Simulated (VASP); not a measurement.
# LuBe4 (Im-3m) in VASP: further runs, part 2 of 2

VASP 6.6.1. Earlier steps stand in the parts before.

### Step 3. Relaxation of cell and atoms, PBE

This run uses another cell than the first one, of 10.06 Å³/atom, 0.466 times its volume.

File INCAR:

```
PREC     = Accurate       # precision mode
ENCUT    = 600            # plane-wave cutoff, eV
EDIFF    = 1E-7           # SCF threshold, eV
ISMEAR   = 0              # smearing method
SIGMA    = 0.1            # smearing width, eV
LREAL    = False          # projectors in reciprocal space
LASPH    = True           # aspherical terms in the spheres
NELM     = 100            # most SCF steps
ALGO     = Normal         # electronic algorithm
ISIF     = 3              # what is computed and relaxed
LWAVE    = False          # write WAVECAR
LCHARG   = False          # write CHGCAR
GGA      = PE             # functional
IBRION   = 2              # ionic algorithm
NSW      = 90             # ionic steps
EDIFFG   = -0.04          # ionic threshold
```

File KPOINTS:

```
Automatic mesh
0
Gamma
  6 6 6
```

File POSCAR:

```
LuBe4
1.0
   -2.3251750100      2.3251750100      2.3251750100
    2.3251750100     -2.3251750100      2.3251750100
    2.3251750100      2.3251750100     -2.3251750100
Lu Be
1 4
Direct
    0.0000000000      0.0000000000      0.0000000000
    0.0000000000      0.0000000000      0.5000000000
    0.5000000000      0.0000000000      0.0000000000
    0.5000000000      0.5000000000      0.5000000000
    0.0000000000      0.5000000000      0.0000000000
```

Potentials or basis: VASP PAW PBE potentials, release 64 (Lu, Be).

Run with:

```
cat potpaw_PBE.64/Lu/POTCAR potpaw_PBE.64/Be/POTCAR > POTCAR
mpirun -np 1 vasp_std > vasp.out
```

OUTCAR:

```text
PREC = Accurate
   ENCUT = 600
   EDIFF = 1E-7
   ISMEAR = 0
   LREAL = False
   LASPH = True
   NELM = 100
   ISIF = 3
   GGA = PE
   IBRION = 2
   NSW = 90
   EDIFFG = -0.04

 ion  position               nearest neighbor table
   1  0.000  0.000  0.000-   2 2.01   3 2.01   4 2.01   5 2.01   2 2.01   5 2.01   3 2.01   4 2.01

   2  0.000  0.000  0.500-   1 2.01   1 2.01   4 2.33   5 2.33   3 2.33   5 2.33   3 2.33   4 2.33

   3  0.500  0.000  0.000-   1 2.01   1 2.01   4 2.33   5 2.33   4 2.33   2 2.33   2 2.33   5 2.33

   4  0.500  0.500  0.500-   1 2.01   1 2.01   3 2.33   5 2.33   3 2.33   5 2.33   2 2.33   2 2.33

   5  0.000  0.500  0.000-   1 2.01   1 2.01   3 2.33   4 2.33   2 2.33   2 2.33   4 2.33   3 2.33

  LATTYP: Found a body centered cubic cell.
 ALAT       =     4.6503500200

  Lattice vectors:

 A1 = (  -2.3251750100,   2.3251750100,   2.3251750100)
 A2 = (   2.3251750100,  -2.3251750100,   2.3251750100)
 A3 = (   2.3251750100,   2.3251750100,  -2.3251750100)

Analysis of symmetry for initial positions (statically):
=====================================================================
 Subroutine PRICEL returns:
 Original cell was already a primitive cell.

 Routine SETGRP: Setting up the symmetry group for a
 body centered cubic supercell.

 Subroutine GETGRP returns: Found 48 space group operations
 (whereof 48 operations were pure point group operations)
 out of a pool of 48 trial point group operations.

The static configuration has the point symmetry O_h .

Analysis of symmetry for dynamics (positions and initial velocities):
=====================================================================
 Subroutine PRICEL returns:
 Original cell was already a primitive cell.

 Routine SETGRP: Setting up the symmetry group for a
 body centered cubic supercell.

 Subroutine GETGRP returns: Found 48 space group operations
 (whereof 48 operations were pure point group operations)
 out of a pool of 48 trial point group operations.

The dynamic configuration has the point symmetry O_h .

 Subroutine INISYM returns: Found 48 space group operations
 (whereof 48 operations are pure point group operations),
 and found     1 'primitive' translations

----------------------------------------------------------------------------------------

                                     Primitive cell

  volume of cell :      50.2837

  direct lattice vectors                    reciprocal lattice vectors
    -2.325175010  2.325175010  2.325175010     0.000000000  0.215037577  0.215037577
     2.325175010 -2.325175010  2.325175010     0.215037577  0.000000000  0.215037577
     2.325175010  2.325175010 -2.325175010     0.215037577  0.215037577  0.000000000

  length of vectors
     4.027321254  4.027321254  4.027321254     0.304109058  0.304109058  0.304109058

  position of ions in fractional coordinates (direct lattice)
     0.000000000  0.000000000  0.000000000
     0.000000000  0.000000000  0.500000000
     0.500000000  0.000000000  0.000000000
     0.500000000  0.500000000  0.500000000
     0.000000000  0.500000000  0.000000000

  ion indices of the primitive-cell ions
   primitive index   ion index
                 1           1
                 2           2
                 3           3
                 4           4
                 5           5

----------------------------------------------------------------------------------------

 KPOINTS: Automatic mesh

Automatic generation of k-mesh.
 Grid dimensions read from file:
 generate k-points for:    6    6    6

 Generating k-lattice:

  Cartesian coordinates                     Fractional coordinates (reciprocal lattice)
     0.000000000  0.035839596  0.035839596     0.166666667  0.000000000  0.000000000
     0.035839596  0.000000000  0.035839596     0.000000000  0.166666667  0.000000000
     0.035839596  0.035839596  0.000000000     0.000000000  0.000000000  0.166666667

  Length of vectors
     0.050684843  0.050684843  0.050684843

  Shift w.r.t. Gamma in fractional coordinates (k-lattice)
     0.000000000  0.000000000  0.000000000

 Subroutine IBZKPT returns following result:
 ===========================================

 Found     16 irreducible k-points:

 Following reciprocal coordinates:
            Coordinates               Weight
  0.000000  0.000000  0.000000      1.000000
  0.166667  0.000000  0.000000     12.000000
  0.333333  0.000000  0.000000     12.000000
  0.500000  0.000000  0.000000      6.000000
  0.166667  0.166667  0.000000     24.000000
  0.333333  0.166667  0.000000     48.000000
[... 8 lines left out ...]
  0.500000  0.500000  0.333333     12.000000
  0.500000  0.500000  0.500000      1.000000
   k-points           NKPTS =     16   k-points in BZ     NKDIM =     16   number of bands    NBANDS=     20
   number of dos      NEDOS =    301   number of ions     NIONS =      5
   total plane-waves  NPLWV =  32768
   dimension x,y,z NGX =    32 NGY =   32 NGZ =   32
   dimension x,y,z NGXF=    64 NGYF=   64 NGZF=   64
   ions per type =               1   4
   NGX,Y,Z   is equivalent  to a cutoff of  13.21, 13.21, 13.21 a.u.
   NGXF,Y,Z  is equivalent  to a cutoff of  26.42, 26.42, 26.42 a.u.
 SYSTEM =  unknown system
   PREC   = accura    normal or accurate (medium, high low for compatibility)
   ISTART =      0    job   : 0-new  1-cont  2-samecut
   ICHARG =      2    charge: 1-file 2-atom 10-const
   ISPIN  =      1    spin polarized calculation?
   LNONCOLLINEAR =      F non collinear calculations
   LSORBIT =      F    spin-orbit coupling
   LASPH  =      T    aspherical Exc in radial PAW
   ENCUT  =  600.0 eV  44.10 Ry    6.64 a.u.   8.04  8.04  8.04*2*pi/ulx,y,z
   NELM   =    100;   NELMIN=  2; NELMDL= -5     # of ELM steps
   EDIFF  = 0.1E-06   stopping-criterion for ELM
   LREAL  =      F    real-space projection
   EDIFFG = -.4E-01   stopping-criterion for IOM
   NSW    =     90    number of steps for IOM
   IBRION =      2    ionic relax: 0-MD 1-quasi-New 2-CG
   NFREE  =      1    steps in history (QN), initial steepest desc. (CG)
   ISIF   =      3    stress and relaxation
   ISYM   =      2    0-nonsym 1-usesym 2-fastsym
   POTIM  = 0.5000    time-step for ionic-motion
   TEBEG  =    0.0;   TEEND  =   0.0 temperature during run
   PSTRESS=    0.0 pullay stress
   NELECT =      33.0000    total number of electrons
   NUPDOWN=      -1.0000    fix difference up-down
   EMIN   =  10.00;   EMAX   =-10.00  energy-range for DOS
   EFERMI =   0.00;   METHOD = LEGACY
   ISMEAR =     0;   SIGMA  =   0.10  broadening in eV -4-tet -1-fermi 0-gaus
   EFERMI_NEDOS =   21; number of points for ismear=-14 and -15
   IALGO  =     38    algorithm
   IMIX   =      4    mixing-type and parameters
     AMIX     =   0.40;   BMIX     =  1.00
     AMIX_MAG =   1.60;   BMIX_MAG =  1.00
  volume/ion in A,a.u.               =      10.06        67.87
  Fermi-wavevector in a.u.,A,eV,Ry     =   1.422669  2.688454 27.538012  2.023987
  Thomas-Fermi vector in A             =   2.543348
   LORBIT       =      0    0 simple, 1 ext, 2 COOP (PROOUT), +10 PAW based schemes
   GGA     = PE    functional components
   LHFCALC =     F    Hartree Fock is set to
   AEXX    =    0.0000 exact exchange contribution
   IVDW    =     0    specifies the selected vdW correction
   LEPSILON=     F    determine dielectric tensor
   LRPA    =     F    only Hartree local field effects (RPA)
 conjugate gradient relaxation of ions
 non-spin polarized calculation
 Gauss-broadening in eV      SIGMA  =   0.10
  energy-cutoff  :      600.00
  volume of cell :       50.28
 maximum number of plane-waves:      1721
   NGX = 17   NGY = 17   NGZ = 17

--------------------------------------- Ionic step        1  -------------------------------------------

 number of electron      32.9999993 magnetization

 Free energy of the ion-electron system (eV)
  ---------------------------------------------------
  ext. energy  EPLUGINS =         0.00000000
  ---------------------------------------------------
  free energy    TOTEN  =        -3.91838192 eV

  energy without entropy =       -3.89927151  energy(sigma->0) =       -3.90882671

 E-fermi :   4.7140     XC(G=0): -11.2791

 val. band max:        4.6561027993   @ k =   0.1667   0.0000   0.0000
 cond. band min:       4.7404845693   @ k =   0.3333   0.1667   0.0000
 fundamental gap:      0.0843817700
 Fermi energy:         4.7140263295

 k-point     1 :       0.0000    0.0000    0.0000
  band No.  band energies     occupation
      1     -50.1638      2.00000
      2     -21.4549      2.00000
      3     -21.4549      2.00000
      4     -21.4549      2.00000
      5      -3.6595      2.00000
      6       0.0641      2.00000
[... 12 lines left out ...]
     19       6.4516      0.00000
[... 497 lines left out ...]
  energy  without entropy=      -10.2885362867  energy(sigma->0) =      -10.30022209

--------------------------------------- Ionic step        5  -------------------------------------------

 number of electron      33.0000019 magnetization

 Free energy of the ion-electron system (eV)
  ---------------------------------------------------
  ext. energy  EPLUGINS =         0.00000000
  ---------------------------------------------------
  free energy    TOTEN  =       -10.62117101 eV

  energy without entropy =      -10.60213517  energy(sigma->0) =      -10.61165309

 E-fermi :   0.8460     XC(G=0):  -8.3663

 val. band max:        0.8331435537   @ k =  -0.3333   0.5000   0.1667
 cond. band min:       0.8640957460   @ k =  -0.3333   0.3333   0.3333
 fundamental gap:      0.0309521923
 Fermi energy:         0.8460339390

 k-point     1 :       0.0000    0.0000    0.0000
  band No.  band energies     occupation
      1     -54.7501      2.00000
      2     -25.4934      2.00000
      3     -25.4934      2.00000
      4     -25.4934      2.00000
      5      -5.2289      2.00000
      6      -3.6972      2.00000
[... 12 lines left out ...]
     19       1.6934      0.00000
[... 376 lines left out ...]
  FREE ENERGIE OF THE ION-ELECTRON SYSTEM (eV)
  ---------------------------------------------------
  free  energy   TOTEN  =       -10.6211710136 eV

  energy  without entropy=      -10.6021351710  energy(sigma->0) =      -10.61165309

 reached required accuracy - stopping structural energy minimisation
```

Wall time 3.7 min (1 thread of Intel Xeon Platinum 8259CL at 2.50GHz (Skylake/Cascade Lake), shared host); peak memory 0.2 GiB.

What came out:

| Quantity | Value |
| --- | --- |
| Free energy | -10.6212 eV |
| Relaxed volume | 21.95 Å³/atom |
| Relaxed cell | a = 5.224 Å, b = 5.224 Å, c = 5.224 Å, α = 109.47°, β = 109.47°, γ = 109.47° |
| Space group after relaxing (to 0.05 Å) | Im-3m (No. 229) |
| Energy gained by relaxing | 1340.6 meV/atom |
| Ionic steps | 5 |
| Pressure after relaxing | -0.3 GPa |

The path:
| step | energy change (eV) | largest force (eV/Å) | pressure (GPa) | volume (Å³) |
| --- | --- | --- | --- | --- |
| 1 | 0.0000 | 0.0000 | 64.65 | 50.28 |
| 2 | -6.1512 | 0.0000 | 8.81 | 85.98 |
| 3 | -6.6238 | 0.0000 | 2.88 | 99.45 |
| 4 | -6.3935 | 0.0000 | -4.03 | 130.46 |
| 5 | -6.7028 | 0.0000 | -0.27 | 109.76 |

Final structure:
```xyz
5
Lattice="-3.0162 3.0162 3.0162 3.0162 -3.0162 3.0162 3.0162 3.0162 -3.0162" Properties=species:S:1:pos:R:3 pbc="T T T"
Lu    0.0000    0.0000    0.0000
Be    1.5081    1.5081   -1.5081
Be   -1.5081    1.5081    1.5081
Be    1.5081    1.5081    1.5081
Be    1.5081   -1.5081    1.5081
```

Caveat: the volume moved by over 15 % at a fixed basis, so the end points are rough; the bands computed are all filled at some k points, so no gap is given; spin-orbit coupling is left out, which moves the levels of the heavy elements.

### Step 4. Single point, PBE

This run uses another cell than the first one, of 10.06 Å³/atom, 0.466 times its volume.

File INCAR:

```
SYSTEM = LuBe4
  ALGO = Normal
  EDIFF = 1E-6
  ENCUT = 520
  GGA = PE
  ISIF = 2
  ISMEAR = 0
  LASPH = .True.
  LCHARG = .False.
  LREAL = .False.
  LWAVE = .False.
  NBANDS = 24
  NELM = 100
  PREC = Accurate
  SIGMA = 0.1
```

File KPOINTS:

```
k-points
0
Gamma
  6 6 6
  0 0 0
```

POSCAR is that of step 3.

Run with:

```
cat potpaw_PBE.64/Lu/POTCAR potpaw_PBE.64/Be/POTCAR > POTCAR
mpirun -np 1 vasp_std > vasp.out
```

Run time: 27 s. Hardware: 1 thread of Intel Xeon Platinum 8259CL at 2.50GHz (Skylake/Cascade Lake), shared host; peak memory 0.18 GiB.

Results (log left out):

```yaml
Free_energy: -3.9175 eV
Pressure: 64.7 GPa
```

Levels at points of the mesh, in eV from the Fermi level:
| k point | band 13 | band 14 | band 15 | band 16 | band 17 | band 18 | band 19 | band 20 |
| --- | --- | --- | --- | --- | --- | --- | --- | --- |
| (0.00, 0.00, 0.00) | -0.28 | -0.28 | -0.28 | 0.51 | 0.51 | 0.51 | 1.74 | 1.74 |
| (0.50, 0.00, 0.00) | -4.30 | -2.70 | -1.88 | -0.08 | 0.09 | 0.38 | 0.94 | 2.63 |
| (0.50, 0.50, 0.50) | -4.48 | -2.30 | -1.02 | -1.02 | -1.02 | -0.30 | -0.30 | -0.30 |

Caveat: spin-orbit coupling is left out, which moves the levels of the heavy elements.

### Step 5. Summary

```tsv
task	cell	cutoff (eV)	gap on the mesh (eV)	pressure (GPa)
single point	a = 5.195 Å, angles 109.5°, 5 atoms	520	none	0.2
relaxation of cell and atoms	relaxed from a = 4.027 Å, angles 109.5°, 5 atoms	600	-	-0.3
single point	a = 4.027 Å, angles 109.5°, 5 atoms	520	none	64.7
```

Alike in all rows: level PBE; potentials or basis VASP PAW PBE potentials, release 64 (Lu, Be); no spin polarisation; k mesh 6 × 6 × 6; smearing gaussian 0.1 eV.

Caveats: spin-orbit coupling is left out, which moves the levels of the heavy elements; the volume moved by over 15 % at a fixed basis, so the end points are rough (some runs); the bands computed are all filled at some k points, so no gap is given (some runs).

Total energies depend on the potentials used, so only differences within one code and one set of settings carry meaning.

Follow-up:

The output of one of the VASP runs behind these results (LuBe4, PBE, 6×6×6 mesh) holds a warning:

```
Your highest band is occupied at some k-points! Unless you are
performing a calculation for an insulator or semiconductor, without
unoccupied bands, you have included TOO FEW BANDS!! Please increase
the parameter NBANDS in file INCAR to ensure that the highest band
is unoccupied at all k-points. It is always recommended to include
a few unoccupied bands to accelerate the convergence of
molecular-dynamics runs (even for insulators or semiconductors),
since the presence of unoccupied bands improves wavefunction
prediction and helps to suppress 'band-crossings'.
```

With 20 bands the highest one wasn't always empty. A run without an empty band can't tell whether further states should be occupied, and if they should, its results are off.

So the calculation was run again with this line in the INCAR, and nothing else changed:

```
NBANDS = 28
```

The warning no longer appears.

|  | first run | second run |
| --- | --- | --- |
| energy per atom, σ → 0 (eV) | -2.1223 | -2.1223 |
| relaxed volume per atom (Å³) | 21.95 | 21.94 |
| relaxed length of the first cell vector (Å) | 5.224 | 5.223 |

Here the values hardly move, which could only be known by checking.

Both runs used VASP 6.6.1, the later one in a build with local bug fixes. The second took 205 s on one core of an Intel Xeon 6975P-C, on a shared host.
